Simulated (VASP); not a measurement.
# C (Fd-3m) in VASP: notebook

Aim: see how the results for C move with the level of theory and the settings. Levels: r2SCAN, LDA, PBE, PBEsol. Tasks: band structure.

All numbers are computed with VASP 6.6.1; they aren't measurements. Logs are shortened: lines on timing, memory, paths and dates and some standing lists are left out, and cuts for length are marked.

## (1) The crystal as given

It takes space group Fd-3m (No. 227, cubic). The conventional cell has a = 3.561 Å, b = 3.561 Å, c = 3.561 Å, α = 90.00°, β = 90.00°, γ = 90.00°. Around C (site symmetry -43m) lie 4 C at 1.54 Å.

This isn't the form of C at room conditions, which is graphite.

## (2) Band structure, r2SCAN

INCAR

```
SYSTEM = C
  PREC = Accurate
  ENCUT = 520
  EDIFF = 1E-6
  ISMEAR = 0
  SIGMA = 0.02
  LREAL = .False.
  LASPH = .True.
  NELM = 60
  ALGO = Normal
  ISIF = 2
  LWAVE = .False.
  LCHARG = .False.
  METAGGA = R2SCAN
  LMIXTAU = .True.
  NBANDS = 11
```

KPOINTS

```
Automatic mesh
0
Gamma
  12 12 12
  0 0 0
```

POSCAR

```
C                                       
1.0
    0.0000000000      1.7805637401      1.7805637401
    1.7805637401      0.0000000000      1.7805637401
    1.7805637401      1.7805637401      0.0000000000
  C             
     2
Direct
     0.7500000000000000    0.7500000000000000    0.7500000000000000
     0.5000000000000000    0.5000000000000000    0.5000000000000000
```

KPOINTS_OPT

```
path GXWKGLUWLK,UX
10
line-mode
reciprocal
 0.0000000000  0.0000000000  0.0000000000  G
 0.5000000000  0.0000000000  0.5000000000  X

 0.5000000000  0.0000000000  0.5000000000  X
 0.5000000000  0.2500000000  0.7500000000  W

 0.5000000000  0.2500000000  0.7500000000  W
 0.3750000000  0.3750000000  0.7500000000  K

 0.3750000000  0.3750000000  0.7500000000  K
 0.0000000000  0.0000000000  0.0000000000  G

 0.0000000000  0.0000000000  0.0000000000  G
 0.5000000000  0.5000000000  0.5000000000  L

 0.5000000000  0.5000000000  0.5000000000  L
 0.6250000000  0.2500000000  0.6250000000  U

 0.6250000000  0.2500000000  0.6250000000  U
 0.5000000000  0.2500000000  0.7500000000  W

 0.5000000000  0.2500000000  0.7500000000  W
 0.5000000000  0.5000000000  0.5000000000  L

 0.5000000000  0.5000000000  0.5000000000  L
 0.3750000000  0.3750000000  0.7500000000  K

 0.6250000000  0.2500000000  0.6250000000  U
 0.5000000000  0.0000000000  0.5000000000  X
```

Potentials or basis: VASP PAW PBE potentials, release 64 (C).

Launch:

```bash
$ cat potpaw_PBE.64/C/POTCAR > POTCAR
$ mpirun -np 1 vasp_std > vasp.out
```

OUTCAR:

```text
SYSTEM = C
   PREC = Accurate
   ENCUT = 520
   EDIFF = 1E-6
   ISMEAR = 0
   LREAL = .False.
   LASPH = .True.
   NELM = 60
   ISIF = 2
   METAGGA = R2SCAN

 ion  position               nearest neighbor table
   1  0.750  0.750  0.750-   2 1.54   2 1.54   2 1.54   2 1.54
   2  0.500  0.500  0.500-   1 1.54   1 1.54   1 1.54   1 1.54

  LATTYP: Found a face centered cubic cell.
 ALAT       =     3.5611274802

  Lattice vectors:

 A1 = (   0.0000000000,   1.7805637401,   1.7805637401)
 A2 = (   1.7805637401,   0.0000000000,   1.7805637401)
 A3 = (   1.7805637401,   1.7805637401,   0.0000000000)

Analysis of symmetry for initial positions (statically):
=====================================================================
 Subroutine PRICEL returns:
 Original cell was already a primitive cell.

 Routine SETGRP: Setting up the symmetry group for a
 face centered cubic supercell.

 Subroutine GETGRP returns: Found 48 space group operations
 (whereof 24 operations were pure point group operations)
 out of a pool of 48 trial point group operations.

The static configuration has the point symmetry T_d .
 The point group associated with its full space group is O_h .

Analysis of symmetry for dynamics (positions and initial velocities):
=====================================================================
 Subroutine PRICEL returns:
 Original cell was already a primitive cell.

 Routine SETGRP: Setting up the symmetry group for a
 face centered cubic supercell.

 Subroutine GETGRP returns: Found 48 space group operations
 (whereof 24 operations were pure point group operations)
 out of a pool of 48 trial point group operations.

The dynamic configuration has the point symmetry T_d .
 The point group associated with its full space group is O_h .

 Subroutine INISYM returns: Found 48 space group operations
 (whereof 24 operations are pure point group operations),
 and found     1 'primitive' translations

----------------------------------------------------------------------------------------

                                     Primitive cell

  volume of cell :      11.2902

  direct lattice vectors                    reciprocal lattice vectors
     0.000000000  1.780563740  1.780563740    -0.280809942  0.280809942  0.280809942
     1.780563740  0.000000000  1.780563740     0.280809942 -0.280809942  0.280809942
     1.780563740  1.780563740  0.000000000     0.280809942  0.280809942 -0.280809942

  length of vectors
[... 84 lines left out ...]
   EDIFFG = 0.1E-04   stopping-criterion for IOM
   NSW    =      0    number of steps for IOM
   IBRION =     -1    ionic relax: 0-MD 1-quasi-New 2-CG
   NFREE  =      0    steps in history (QN), initial steepest desc. (CG)
   ISIF   =      2    stress and relaxation
   ISYM   =      2    0-nonsym 1-usesym 2-fastsym
   POTIM  = 0.5000    time-step for ionic-motion
   TEBEG  =    0.0;   TEEND  =   0.0 temperature during run
   PSTRESS=    0.0 pullay stress
   NELECT =       8.0000    total number of electrons
   NUPDOWN=      -1.0000    fix difference up-down
   EMIN   =  10.00;   EMAX   =-10.00  energy-range for DOS
   EFERMI =   0.00;   METHOD = LEGACY
   ISMEAR =     0;   SIGMA  =   0.02  broadening in eV -4-tet -1-fermi 0-gaus
   EFERMI_NEDOS =   21; number of points for ismear=-14 and -15
   IALGO  =     38    algorithm
   IMIX   =      4    mixing-type and parameters
     AMIX     =   0.40;   BMIX     =  1.00
     AMIX_MAG =   1.60;   BMIX_MAG =  1.00
  volume/ion in A,a.u.               =       5.65        38.10
  Fermi-wavevector in a.u.,A,eV,Ry     =   1.459500  2.758054 28.982300  2.130139
  Thomas-Fermi vector in A             =   2.576059
   LORBIT       =      0    0 simple, 1 ext, 2 COOP (PROOUT), +10 PAW based schemes
   METAGGA = R2SCAN    functional components
   LHFCALC =     F    Hartree Fock is set to
   AEXX    =    0.0000 exact exchange contribution
   IVDW    =     0    specifies the selected vdW correction
   LEPSILON=     F    determine dielectric tensor
   LRPA    =     F    only Hartree local field effects (RPA)
 non-spin polarized calculation
 Gauss-broadening in eV      SIGMA  =   0.02
  energy-cutoff  :      520.00
  volume of cell :       11.29
 maximum number of plane-waves:       313
   NGX =  9   NGY =  9   NGZ =  9

 number of electron       7.9999999 magnetization

 Free energy of the ion-electron system (eV)
  ---------------------------------------------------
  ext. energy  EPLUGINS =         0.00000000
  ---------------------------------------------------
  free energy    TOTEN  =       -19.65727263 eV

  energy without entropy =      -19.65727263  energy(sigma->0) =      -19.65727263

 E-fermi :   9.9542     XC(G=0): -14.2837

 val. band max:        9.7813783310   @ k =   0.0000   0.0000   0.0000
 cond. band min:      14.1352720663   @ k =   0.3333   0.3333   0.0000
 fundamental gap:      4.3538937354
 Fermi energy:         9.9542246733

 k-point     1 :       0.0000    0.0000    0.0000
  band No.  band energies     occupation
      1     -12.9795      2.00000
      2       9.7814      2.00000
      3       9.7814      2.00000
      4       9.7814      2.00000
      5      15.6298      0.00000
      6      15.6298      0.00000
      7      15.6298      0.00000
      8      23.7129      0.00000
      9      30.2414      0.00000
     10      37.2221      0.00000
     11      37.2221      0.00000
[... 309 lines left out ...]
 k-point    24 :      -0.4167    0.1667    0.0000
  band No.  band energies     occupation
      1      -6.5566      2.00000
      2      -3.4583      2.00000
      3       3.9440      2.00000
      4       5.9574      2.00000
      5      17.7057      0.00000
      6      20.5766      0.00000
      7      21.5598      0.00000
      8      26.2275      0.00000
      9      30.3989      0.00000
     10      35.1069      0.00000
     11      35.8763      0.00000

 [... further k-points ...]
[... 5 lines left out ...]
  --------------------------------------------------------------------------------------
  -------------------------------------------------------------------------------------
  Total        0.0625820      0.0625820      0.0625820     -0.0000000      0.0000000     -0.0000000
  in kB        8.8809122      8.8809122      8.8809122     -0.0000000      0.0000000     -0.0000000
  external PRESSURE =       8.8809122 kB  Pullay stress =       0.0000000 kB

 VOLUME and BASIS-vectors are now :
 -----------------------------------------------------------------------------
  energy-cutoff  :      520.00
  volume of cell :       11.29
      direct lattice vectors                 reciprocal lattice vectors
     0.000000000  1.780563740  1.780563740    -0.280809942  0.280809942  0.280809942
     1.780563740  0.000000000  1.780563740     0.280809942 -0.280809942  0.280809942
     1.780563740  1.780563740  0.000000000     0.280809942  0.280809942 -0.280809942

 POSITION                                       TOTAL-FORCE (eV/Angst)
 -----------------------------------------------------------------------------------
      2.67085      2.67085      2.67085         0.000000      0.000000      0.000000
      1.78056      1.78056      1.78056        -0.000000     -0.000000     -0.000000
 -----------------------------------------------------------------------------------
    total drift:                                0.000000     -0.000000      0.000000

  FREE ENERGIE OF THE ION-ELECTRON SYSTEM (eV)
  ---------------------------------------------------
  free  energy   TOTEN  =       -19.6572726257 eV

  energy  without entropy=      -19.6572726257  energy(sigma->0) =      -19.65727263
```

stdout:

```text
POSCAR found type information on POSCAR C
 POSCAR found :  1 types and       2 ions
 scaLAPACK will be used
 -----------------------------------------------------------------------------
|                                                                             |
|                                                                             |
|     You enforced a specific xc type in the INCAR file but a different [...] |
|     I HOPE YOU KNOW WHAT YOU ARE DOING!                                     |
|                                                                             |
 -----------------------------------------------------------------------------

 LDA part: xc-table for (None), standard interpolation
 POSCAR, INCAR and KPOINTS ok, starting setup
 FFT: planning ... GRIDC
 FFT: planning ... GRID_SOFT
 FFT: planning ... GRID
 WAVECAR not read
 entering main loop
 Start KPOINTS_OPT (optional k-point list driver)
k-point batch [1-72\100]
k-point batch [73-100\100]
```

It took 56 s on 1 thread of Intel Xeon Platinum 8259CL at 2.50GHz (Skylake/Cascade Lake), shared host; peak memory 0.12 GiB.

What came out:

```
Free energy             : -19.6573 eV
Pressure                : 0.9 GPa
Band gap on the k mesh  : 4.35 eV, indirect (least direct gap 5.85 eV)
Band gap along the path : 4.35 eV, indirect (least direct gap 5.85 eV)
```

Levels at the corners of the path, in eV from the valence-band top:
```csv
point,band 1,band 2,band 3,band 4,band 5,band 6,band 7,band 8,band 9
Γ,-22.76,0.00,0.00,0.00,5.85,5.85,5.85,13.93,20.46
X,-13.62,-13.62,-6.69,-6.69,5.01,5.01,17.95,17.95,24.72
X,-13.62,-13.62,-6.69,-6.69,5.01,5.01,17.95,17.95,24.72
W,-12.84,-12.84,-8.76,-8.76,11.28,11.28,12.97,12.97,22.68
W,-12.84,-12.84,-8.76,-8.76,11.28,11.28,12.97,12.97,22.68
K,-13.91,-12.53,-9.79,-5.70,5.98,11.35,15.27,16.62,19.81
K,-13.91,-12.53,-9.79,-5.70,5.98,11.35,15.27,16.62,19.81
Γ,-22.76,0.00,0.00,0.00,5.85,5.85,5.85,13.93,20.46
Γ,-22.76,0.00,0.00,0.00,5.85,5.85,5.85,13.93,20.46
L,-16.79,-14.10,-2.99,-2.99,8.90,8.90,9.19,16.74,23.28
L,-16.79,-14.10,-2.99,-2.99,8.90,8.90,9.19,16.74,23.28
U,-13.91,-12.53,-9.79,-5.70,5.98,11.35,15.27,16.62,19.81
U,-13.91,-12.53,-9.79,-5.70,5.98,11.35,15.27,16.62,19.81
W,-12.84,-12.84,-8.76,-8.76,11.28,11.28,12.97,12.97,22.68
W,-12.84,-12.84,-8.76,-8.76,11.28,11.28,12.97,12.97,22.68
L,-16.79,-14.10,-2.99,-2.99,8.90,8.90,9.19,16.74,23.28
L,-16.79,-14.10,-2.99,-2.99,8.90,8.90,9.19,16.74,23.28
K,-13.91,-12.53,-9.79,-5.70,5.98,11.35,15.27,16.62,19.81
U,-13.91,-12.53,-9.79,-5.70,5.98,11.35,15.27,16.62,19.81
X,-13.62,-13.62,-6.69,-6.69,5.01,5.01,17.95,17.95,24.72
```

Caveat: the PAW data sets were made with another functional, which shifts forces and pressure a little. r2SCAN opens gaps a little over a GGA but as a rule still falls short of measured ones.

(Part 1 of 2 ends here.)
